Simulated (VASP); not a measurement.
The system is Os.

```
CELL_PARAMETERS angstrom
2.55277 -1.68719 0.00000
2.55277 1.68719 0.00000
0.00000 0.00000 6.88245
ATOMIC_POSITIONS crystal
Os 0.85000 0.15000 0.11700
Os 0.65000 0.35000 0.61700
Os 0.15000 0.85000 0.88300
Os 0.35000 0.65000 0.38300
```

The cell was built by a generator and needn't be a form met in nature.

- Program: VASP 6.6.1
- Task: relaxation of cell and atoms
- Functional: PBEsol
- Potentials or basis: VASP PAW PBE potentials, release 64 (Os)
- Cutoff: 600 eV
- k mesh: 6 × 6 × 4
- Occupations: gaussian, width 0.1 eV
- Spin: no spin polarisation

At the start: pressure 71.3 GPa; volume 14.82 Å³/atom.

Task: Where does the relaxation end?

Result: Over 40 steps the energy falls by 3019.3 meV/atom and the volume is 13.97 Å³/atom (-5.7 %); space group I4/mmm (No. 139, to 0.05 Å).

Step by step:
```csv
step,energy change (eV),largest force (eV/Å),pressure (GPa),volume (Å³)
1,0.0000,15.8553,71.32,59.29
2,-2.7210,0.3354,-13.01,122.17
3,-2.8151,0.5744,-14.30,119.21
4,-2.8807,0.7440,-15.40,116.64
5,-4.5125,0.5140,-22.33,86.76
6,-5.8976,2.1159,-14.27,72.67
7,-5.9605,2.9171,3.83,65.88
8,-6.0424,2.5997,-7.08,69.33
9,-10.6076,0.9403,-28.52,65.39
10,-10.6132,0.9371,-28.42,65.35
11,-2.6956,8.2760,221.82,44.10
12,-11.1238,2.1393,-7.01,60.65
13,-11.1442,2.3293,-2.90,59.93
14,-11.1469,2.4491,-0.26,59.49
15,-11.6854,0.6555,12.33,55.57
16,-11.6978,0.6216,9.89,56.01
17,-11.5065,0.6910,-22.42,60.44
18,-11.7522,0.4664,-1.84,57.37
19,-11.7522,0.4667,-1.57,57.33
20,-11.7862,0.5050,-1.36,57.17
21,-11.8685,0.6542,-0.36,56.68
22,-11.8261,0.6248,4.76,55.63
23,-11.8926,0.7066,0.87,56.34
24,-11.9040,0.6823,0.77,56.31
25,-11.9348,0.5886,0.56,56.23
26,-11.9772,0.3938,0.50,56.07
27,-11.9655,0.4115,2.08,55.75
28,-11.9902,0.3213,0.78,55.96
29,-12.0142,0.2696,0.11,56.02
30,-12.0557,0.2216,-1.61,56.21
31,-12.0159,0.1854,-4.14,56.54
32,-12.0618,0.2102,-2.37,56.30
33,-12.0662,0.2079,0.12,55.96
34,-12.0665,0.2066,0.84,55.87
35,-12.0688,0.1724,0.67,55.87
36,-12.0732,0.0924,0.30,55.89
37,-12.0745,0.0012,-0.12,55.91
38,-12.0749,0.0208,-0.05,55.91
39,-12.0768,0.0079,0.03,55.89
40,-12.0771,0.0043,0.09,55.89
```

Final structure:
```
Os
1.0
     1.91910   -1.91841    0.00000
     1.91910    1.91841    0.00000
     0.00000    0.00000    7.58977
Os
4
Direct
  0.74990 0.25010 0.12497
  0.75010 0.24990 0.62497
  0.25010 0.74990 0.87503
  0.24990 0.75010 0.37503
```

Caveat: the k mesh is coarse (spacing up to 0.37 Å⁻¹), so the values aren't converged; the PAW data sets were made with another functional, which shifts forces and pressure a little.

Timing: the PBEsol cell relaxation behind this (4 atoms in its input) took 16 min (wall time) on one MPI rank of Intel Xeon Platinum 8488C (Sapphire Rapids). Launch command: `mpirun -np 1 vasp_std > vasp.out`. The host was shared with other jobs, which can slow a run.

A closer look at the VASP input:

The output of the VASP run above holds a warning:

```
Your highest band is occupied at some k-points! Unless you are
performing a calculation for an insulator or semiconductor, without
unoccupied bands, you have included TOO FEW BANDS!! Please increase
the parameter NBANDS in file INCAR to ensure that the highest band
is unoccupied at all k-points. It is always recommended to include
a few unoccupied bands to accelerate the convergence of
molecular-dynamics runs (even for insulators or semiconductors),
since the presence of unoccupied bands improves wavefunction
prediction and helps to suppress 'band-crossings'.
```

With 20 bands the highest one wasn't always empty. A run without an empty band can't tell whether further states should be occupied, and if they should, its results are off.

So the calculation was run again with this line in the INCAR, all else as before:

```
NBANDS = 28
```

The warning no longer appears.

|  | first run | second run |
| --- | --- | --- |
| relaxed volume per atom (Å³) | 13.97 | 13.96 |
| relaxed length of the third cell vector (Å) | 7.590 | 7.589 |

Here the values hardly move, which could only be known by checking.

Both runs used VASP 6.6.1, the later one in a build with local bug fixes. The second took 15 min on one core of an Intel Xeon 6975P-C, on a shared host.
